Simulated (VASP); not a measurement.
# NaHF2 (R-3m) in VASP: single point with r2SCAN

Aim: the single point of NaHF2 with r2SCAN.

Program: VASP 6.6.1. These are calculated values, not measurements. Logs are shortened: lines on timing, memory, paths and dates and some standing lists are left out, and cuts for length are marked.

## 1. The cell of the first run

The structure is trigonal, space group R-3m (No. 166). The conventional cell has a = 3.475 Å, b = 3.475 Å, c = 13.823 Å, α = 90.00°, β = 90.00°, γ = 120.00°. Within 3.1 Å of Na (site symmetry -3m) lie 6 F at 2.32 Å and 6 H at 3.06 Å. Within 1.5 Å of H (site symmetry -3m) lie 2 F at 1.14 Å. Within 1.5 Å of F (site symmetry 3m) lie 1 H at 1.14 Å.

## 2. Single point, r2SCAN

POSCAR

```
NaHF2
1.0
    1.7376254749      1.0032185357      4.6076372526
   -1.7376254749      1.0032185357      4.6076372526
    0.0000000000     -2.0064370714      4.6076372526
Na H F
1 1 2
Direct
    0.0000000000      0.0000000000      0.0000000000
    0.5000000000      0.5000000000      0.5000000000
    0.4172624215      0.4172624215      0.4172624215
    0.5827375785      0.5827375785      0.5827375785
```

INCAR.step1

```
SYSTEM = NaHF2
PREC     = Accurate       ! precision mode
ENCUT    = 660            ! plane-wave cutoff, eV
ISMEAR   = 0              ! smearing method
SIGMA    = 0.02           ! smearing width, eV
LREAL    = .FALSE.        ! projectors in reciprocal space
LASPH    = .TRUE.         ! aspherical terms in the spheres
NELM     = 120            ! most SCF steps
NBANDS   = 20             ! bands
GGA      = PE             ! functional
ALGO     = Normal         ! electronic algorithm
EDIFF    = 1E-5           ! SCF threshold, eV
LWAVE    = .TRUE.         ! write WAVECAR
LCHARG   = .FALSE.        ! write CHGCAR
GGA_COMPAT= .FALSE.
```

INCAR.step2

```
SYSTEM = NaHF2
PREC     = Accurate       ! precision mode
ENCUT    = 660            ! plane-wave cutoff, eV
EDIFF    = 1E-6           ! SCF threshold, eV
ISMEAR   = 0              ! smearing method
SIGMA    = 0.02           ! smearing width, eV
LREAL    = .FALSE.        ! projectors in reciprocal space
LASPH    = .TRUE.         ! aspherical terms in the spheres
NELM     = 120            ! most SCF steps
ALGO     = Normal         ! electronic algorithm
ISIF     = 2              ! what is computed and relaxed
LWAVE    = .FALSE.        ! write WAVECAR
LCHARG   = .TRUE.         ! write CHGCAR
METAGGA  = R2SCAN         ! meta-GGA
LMIXTAU  = .TRUE.       
LELF     = .TRUE.         ! ELF
LVHAR    = .TRUE.       
NBANDS   = 20             ! bands
ISTART   = 1            
GGA_COMPAT= .FALSE.
```

KPOINTS

```
regular mesh
0
G
  9 9 9
  0 0 0
```

Potentials or basis: VASP PAW PBE potentials, release 64 (Na_sv, H, F).

Command:

```bash
cat potpaw_PBE.64/Na_sv/POTCAR potpaw_PBE.64/H/POTCAR potpaw_PBE.64/F/POTCAR > POTCAR
cp INCAR.step1 INCAR
mpirun -np 1 vasp_std > vasp.out
cp INCAR.step2 INCAR
mpirun -np 1 vasp_std > vasp.out
```

OUTCAR:

```text
SYSTEM = NaHF2
   PREC = Accurate
   ENCUT = 660
   EDIFF = 1E-6
   ISMEAR = 0
   LREAL = .FALSE.
   LASPH = .TRUE.
   NELM = 120
   ISIF = 2
   METAGGA = R2SCAN
   ISTART = 1

 ion  position               nearest neighbor table
   1  0.000  0.000  0.000-
   2  0.500  0.500  0.500-   3 1.14   4 1.14
   3  0.417  0.417  0.417-   2 1.14
   4  0.583  0.583  0.583-   2 1.14

  LATTYP: Found a trigonal (rhomboedric) cell.
 ALAT       =     5.0255458184
 COS(alpha) =     0.7609020393

  Lattice vectors:

 A1 = (   1.7376254749,   1.0032185357,   4.6076372526)
 A2 = (  -1.7376254749,   1.0032185357,   4.6076372526)
 A3 = (   0.0000000000,  -2.0064370714,   4.6076372526)

Analysis of symmetry for initial positions (statically):
=====================================================================
 Subroutine PRICEL returns:
 Original cell was already a primitive cell.

 Routine SETGRP: Setting up the symmetry group for a
 trigonal (rhombohedral) supercell.

 Subroutine GETGRP returns: Found 12 space group operations
 (whereof 12 operations were pure point group operations)
 out of a pool of 12 trial point group operations.

The static configuration has the point symmetry D_3d.

Analysis of symmetry for dynamics (positions and initial velocities):
=====================================================================
 Subroutine PRICEL returns:
 Original cell was already a primitive cell.

 Routine SETGRP: Setting up the symmetry group for a
 trigonal (rhombohedral) supercell.

 Subroutine GETGRP returns: Found 12 space group operations
 (whereof 12 operations were pure point group operations)
 out of a pool of 12 trial point group operations.

The dynamic configuration has the point symmetry D_3d.

 Subroutine INISYM returns: Found 12 space group operations
 (whereof 12 operations are pure point group operations),
 and found     1 'primitive' translations

----------------------------------------------------------------------------------------

                                     Primitive cell

  volume of cell :      48.1927

  direct lattice vectors                    reciprocal lattice vectors
     1.737625475  1.003218536  4.607637253     0.287749004  0.166131965  0.072343658
    -1.737625475  1.003218536  4.607637253    -0.287749004  0.166131965  0.072343658
     0.000000000 -2.006437071  4.607637253     0.000000000 -0.332263930  0.072343658

  length of vectors
     5.025545818  5.025545818  5.025545818     0.340048414  0.340048414  0.340048414

  position of ions in fractional coordinates (direct lattice)
     0.000000000  0.000000000  0.000000000
     0.500000000  0.500000000  0.500000000
     0.417262421  0.417262421  0.417262421
     0.582737579  0.582737579  0.582737579

  ion indices of the primitive-cell ions
   primitive index   ion index
                 1           1
                 2           2
                 3           3
                 4           4

----------------------------------------------------------------------------------------

 KPOINTS: regular mesh

Automatic generation of k-mesh.
 Grid dimensions read from file:
 generate k-points for:    9    9    9

 Generating k-lattice:

  Cartesian coordinates                     Fractional coordinates (reciprocal lattice)
     0.031972112  0.018459107  0.008038184     0.111111111 -0.000000000  0.000000000
    -0.031972112  0.018459107  0.008038184    -0.000000000  0.111111111  0.000000000
     0.000000000 -0.036918214  0.008038184     0.000000000  0.000000000  0.111111111

  Length of vectors
     0.037783157  0.037783157  0.037783157

  Shift w.r.t. Gamma in fractional coordinates (k-lattice)
     0.000000000  0.000000000  0.000000000

 Subroutine IBZKPT returns following result:
 ===========================================

 Found     85 irreducible k-points:

 Following reciprocal coordinates:
            Coordinates               Weight
  0.000000  0.000000  0.000000      1.000000
  0.111111  0.000000  0.000000      6.000000
  0.222222  0.000000  0.000000      6.000000
  0.333333  0.000000  0.000000      6.000000
  0.444444  0.000000  0.000000      6.000000
  0.111111  0.111111  0.000000      6.000000
[... 16 lines left out ...]
 -0.333333  0.333333  0.000000      6.000000
  0.444444  0.444444  0.000000      6.000000
 [... further k-points ...]
   k-points           NKPTS =     85   k-points in BZ     NKDIM =     85   number of bands    NBANDS=     20
   number of dos      NEDOS =    301   number of ions     NIONS =      4
   total plane-waves  NPLWV =  74088
   dimension x,y,z NGX =    42 NGY =   42 NGZ =   42
   dimension x,y,z NGXF=    84 NGYF=   84 NGZF=   84
   ions per type =               1   1   2
   NGX,Y,Z   is equivalent  to a cutoff of  13.89, 13.89, 13.89 a.u.
   NGXF,Y,Z  is equivalent  to a cutoff of  27.79, 27.79, 27.79 a.u.
 SYSTEM =  NaHF2
   PREC   = accura    normal or accurate (medium, high low for compatibility)
   ISTART =      1    job   : 0-new  1-cont  2-samecut
   ICHARG =      0    charge: 1-file 2-atom 10-const
   ISPIN  =      1    spin polarized calculation?
   LNONCOLLINEAR =      F non collinear calculations
   LSORBIT =      F    spin-orbit coupling
   LASPH  =      T    aspherical Exc in radial PAW
   ENCUT  =  660.0 eV  48.51 Ry    6.96 a.u.  10.53 10.53 10.53*2*pi/ulx,y,z
   NELM   =    120;   NELMIN=  2; NELMDL=  0     # of ELM steps
   EDIFF  = 0.1E-05   stopping-criterion for ELM
   LREAL  =      F    real-space projection
   EDIFFG = 0.1E-04   stopping-criterion for IOM
   NSW    =      0    number of steps for IOM
   IBRION =     -1    ionic relax: 0-MD 1-quasi-New 2-CG
   NFREE  =      0    steps in history (QN), initial steepest desc. (CG)
   ISIF   =      2    stress and relaxation
   ISYM   =      2    0-nonsym 1-usesym 2-fastsym
   POTIM  = 0.5000    time-step for ionic-motion
   TEBEG  =    0.0;   TEEND  =   0.0 temperature during run
   PSTRESS=    0.0 pullay stress
   NELECT =      24.0000    total number of electrons
   NUPDOWN=      -1.0000    fix difference up-down
   EMIN   =  10.00;   EMAX   =-10.00  energy-range for DOS
   EFERMI =   0.00;   METHOD = LEGACY
   ISMEAR =     0;   SIGMA  =   0.02  broadening in eV -4-tet -1-fermi 0-gaus
   EFERMI_NEDOS =   21; number of points for ismear=-14 and -15
   IALGO  =     38    algorithm
   IMIX   =      4    mixing-type and parameters
     AMIX     =   0.40;   BMIX     =  1.00
     AMIX_MAG =   1.60;   BMIX_MAG =  1.00
  volume/ion in A,a.u.               =      12.05        81.31
  Fermi-wavevector in a.u.,A,eV,Ry     =   1.297632  2.452169 22.910148  1.683848
  Thomas-Fermi vector in A             =   2.429012
   LORBIT       =      0    0 simple, 1 ext, 2 COOP (PROOUT), +10 PAW based schemes
   METAGGA = R2SCAN    functional components
   LHFCALC =     F    Hartree Fock is set to
   AEXX    =    0.0000 exact exchange contribution
   IVDW    =     0    specifies the selected vdW correction
   LEPSILON=     F    determine dielectric tensor
   LRPA    =     F    only Hartree local field effects (RPA)
 non-spin polarized calculation
 Gauss-broadening in eV      SIGMA  =   0.02
  energy-cutoff  :      660.00
  volume of cell :       48.19
 maximum number of plane-waves:      1875
 NGX is ok and might be reduce to    42
   NGX = 21   NGY = 21   NGZ = 21

 number of electron      24.0000008 magnetization

 Free energy of the ion-electron system (eV)
  ---------------------------------------------------
  ext. energy  EPLUGINS =         0.00000000
  ---------------------------------------------------
  free energy    TOTEN  =       -22.75162314 eV

  energy without entropy =      -22.75162314  energy(sigma->0) =      -22.75162314

 E-fermi :  -4.2029     XC(G=0):  -8.4240

 val. band max:       -4.3777949168   @ k =   0.4444   0.4444   0.4444
 cond. band min:       3.2996458990   @ k =   0.0000   0.0000   0.0000
 fundamental gap:      7.6774408158
 Fermi energy:        -4.2028527271

 k-point     1 :       0.0000    0.0000    0.0000
  band No.  band energies     occupation
      1     -52.8979      2.00000
      2     -25.9752      2.00000
      3     -24.8417      2.00000
      4     -23.2925      2.00000
      5     -23.2925      2.00000
      6     -23.1758      2.00000
[... 12 lines left out ...]
     19      18.1069      0.00000
     20      18.1069      0.00000

 k-point     2 :       0.1111    0.0000    0.0000
  band No.  band energies     occupation
      1     -52.8974      2.00000
      2     -25.9744      2.00000
      3     -24.8268      2.00000
      4     -23.2948      2.00000
      5     -23.2876      2.00000
      6     -23.1914      2.00000
[... 12 lines left out ...]
     19      17.1061      0.00000
     20      17.8179      0.00000

 k-point     3 :       0.2222    0.0000    0.0000
  band No.  band energies     occupation
      1     -52.8963      2.00000
      2     -25.9724      2.00000
      3     -24.7879      2.00000
      4     -23.2994      2.00000
      5     -23.2772      2.00000
      6     -23.2280      2.00000
[... 12 lines left out ...]
     19      15.9904      0.00000
     20      17.3428      0.00000

 k-point     4 :       0.3333    0.0000    0.0000
  band No.  band energies     occupation
      1     -52.8950      2.00000
      2     -25.9700      2.00000
      3     -24.7410      2.00000
      4     -23.3049      2.00000
      5     -23.2992      2.00000
      6     -23.2429      2.00000
[... 429 lines left out ...]
 k-point    23 :      -0.3333    0.3333    0.0000
  band No.  band energies     occupation
      1     -52.8935      2.00000
      2     -25.9014      2.00000
      3     -24.8231      2.00000
      4     -23.3330      2.00000
      5     -23.2762      2.00000
      6     -23.2149      2.00000
[... 12 lines left out ...]
     19      16.3179      0.00000
     20      17.1297      0.00000

 k-point    24 :       0.4444    0.4444    0.0000
  band No.  band energies     occupation
      1     -52.8941      2.00000
      2     -25.8531      2.00000
      3     -24.9234      2.00000
      4     -23.3332      2.00000
      5     -23.3078      2.00000
      6     -23.1354      2.00000
[... 12 lines left out ...]
     19      16.5994      0.00000
     20      17.2103      0.00000

 [... further k-points ...]

------------------------ aborting loop because EDIFF is reached ----------------------------------------

  FORCE on cell =-STRESS in cart. coord.  units (eV):
  Direction    XX          YY          ZZ          XY          YZ          ZX
  --------------------------------------------------------------------------------------
  -------------------------------------------------------------------------------------
  Total       -1.0644805     -1.0644805     -1.3074640      0.0000000      0.0000000      0.0000000
  in kB      -35.3888965    -35.3888965    -43.4669387      0.0000000      0.0000000      0.0000000
  external PRESSURE =     -38.0815773 kB  Pullay stress =       0.0000000 kB

 VOLUME and BASIS-vectors are now :
 -----------------------------------------------------------------------------
  energy-cutoff  :      660.00
  volume of cell :       48.19
      direct lattice vectors                 reciprocal lattice vectors
     1.737625475  1.003218536  4.607637253     0.287749004  0.166131965  0.072343658
    -1.737625475  1.003218536  4.607637253    -0.287749004  0.166131965  0.072343658
     0.000000000 -2.006437071  4.607637253     0.000000000 -0.332263930  0.072343658

 POSITION                                       TOTAL-FORCE (eV/Angst)
 -----------------------------------------------------------------------------------
      0.00000      0.00000      0.00000         0.000000     -0.000000     -0.000000
      0.00000      0.00000      6.91146         0.000000      0.000000     -0.000000
      0.00000      0.00000      5.76778         0.000000     -0.000000      0.074436
      0.00000      0.00000      8.05513         0.000000     -0.000000     -0.074436
 -----------------------------------------------------------------------------------
    total drift:                               -0.000000     -0.000000     -0.000000

  FREE ENERGIE OF THE ION-ELECTRON SYSTEM (eV)
  ---------------------------------------------------
  free  energy   TOTEN  =       -22.7516231425 eV

  energy  without entropy=      -22.7516231425  energy(sigma->0) =      -22.75162314
```

Wall time 9.8 min (1 thread of Intel Xeon Platinum 8259CL at 2.50GHz (Skylake/Cascade Lake), shared host); peak memory 0.34 GiB.

Results:

```
Free energy            : -22.7516 eV
Largest force          : 0.074 eV/Å
Band gap on the k mesh : 7.68 eV (least direct gap 7.78 eV)
```

Forces on the atoms (eV/Å):
```
Na   0.000  0.000  0.000
H    0.000  0.000  0.000
F    0.000  0.000  0.074
F    0.000  0.000 -0.074
```

Levels at points of the mesh, in eV from the valence-band top:
| k point | band 8 | band 9 | band 10 | band 11 | band 12 | band 13 | band 14 | band 15 | band 16 | band 17 |
| --- | --- | --- | --- | --- | --- | --- | --- | --- | --- | --- |
| (0.00, 0.00, 0.00) | -0.49 | -0.49 | -0.22 | -0.22 | -0.10 | 7.68 | 14.14 | 15.33 | 18.54 | 20.17 |

Caveat: the cutoff is under 1.25 times the usual one of these potentials, so pressure, stress and relaxed cells hold a basis-set (Pulay) error; the PAW data sets were made with another functional, which shifts forces and pressure a little; an odd mesh through Γ misses points on the zone boundary, where band edges can lie.

Checking the settings:

There is a fault in the input of the VASP run above. ENCUT = 660 eV leaves little margin over the default cutoff (ENMAX) of the Na_sv potential. An incomplete basis shows most in the stress, where it acts as a false pressure (Pulay stress), and so also in a relaxed cell. The usual choice for stresses is about 1.3 times the largest ENMAX.

So the calculation was run again with this line in the INCAR, all else as before:

```
ENCUT = 840
```

|  | first run | second run |
| --- | --- | --- |
| pressure (GPa) | -3.81 | -1.54 |
| gap on the k mesh (eV) | 7.68 | 7.68 |
| largest force on an atom (eV/Å) | 0.074 | 0.083 |

With the change the pressure rises by 2.27 GPa. As far as this setting goes, the second run's values are the better ones. The other settings and the input cell are as before, and weren't tested.

Both runs used VASP 6.6.1, the later one in a build with local bug fixes that don't change this comparison. The second took 15 min on one core of an Intel Xeon Platinum 8375C, on a shared host.
